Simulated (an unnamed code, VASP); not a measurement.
MgO: VASP beside the unnamed code

```
Mg O
1.0
     0.00000    2.13515    2.13515
     2.13515    0.00000    2.13515
     2.13515    2.13515    0.00000
Mg O
1 1
Direct
  0.00000 0.00000 0.00000
  0.52049 0.52049 0.47951
```

Change from the starting cell: all O atoms moved +0.087 Å, as atom 2 along Cartesian [0 0 1].

Alike in both runs: task single point; functional LDA; k mesh 10 × 10 × 10; occupations gaussian, width 0.05 eV; no spin polarisation.

|  | VASP | unnamed code |
| --- | --- | --- |
| version | VASP 6.6.1 | unnamed code |
| potentials or method | VASP PAW LDA potentials, release 64 (Mg_sv, O), cutoff 600 eV | scalar-relativistic, plane waves, PAW |
| valence electrons in the cell | 16 | 16 |

The unnamed code gave:

| Quantity | Value |
| --- | --- |
| gap on the k mesh at the Fermi level (eV) | 4.26 |
| least direct gap on the mesh (eV) | 4.26 |
| rms of the force components (eV/Å) | 0.212 |

**Question.** Estimate VASP's values.

**Answer.** gap on the k mesh at the Fermi level (eV): 4.29; least direct gap on the mesh (eV): 4.29; rms of the force components (eV/Å): 0.222.

LDA's correlation is that of Perdew and Zunger in VASP and of Perdew and Wang (1992) in the unnamed code. Atom by atom the forces differ by 0.010 eV/Å (rms over components).

Noted on VASP's run: the cutoff is short for stress, so the pressure is rough.

A closer look at the VASP input:

There is a fault in the input of the VASP run above. ENCUT = 600 eV leaves little margin over the default cutoff (ENMAX) of the Mg_sv potential. An incomplete basis shows most in the stress, where it acts as a false pressure (Pulay stress), and so also in a relaxed cell. The usual choice for stresses is about 1.3 times the largest ENMAX.

So the calculation was run again with this line in the INCAR, and nothing else changed:

```
ENCUT = 650
```

|  | first run | second run |
| --- | --- | --- |
| pressure (GPa) | -10.79 | -11.13 |
| gap on the k mesh (eV) | 4.29 | 4.29 |
| largest force on an atom (eV/Å) | 0.385 | 0.384 |

With the change the pressure falls by 0.34 GPa. As far as this setting goes, the second run's values are the better ones. The other settings and the input cell are as before, and weren't tested.

Both runs used VASP 6.6.1, the later one in a build with local bug fixes that don't change this comparison.

Launch command of the VASP run:

```sh
cat potpaw_LDA.64/Mg_sv/POTCAR potpaw_LDA.64/O/POTCAR > POTCAR
mpirun -np 1 vasp_std > vasp.out
```
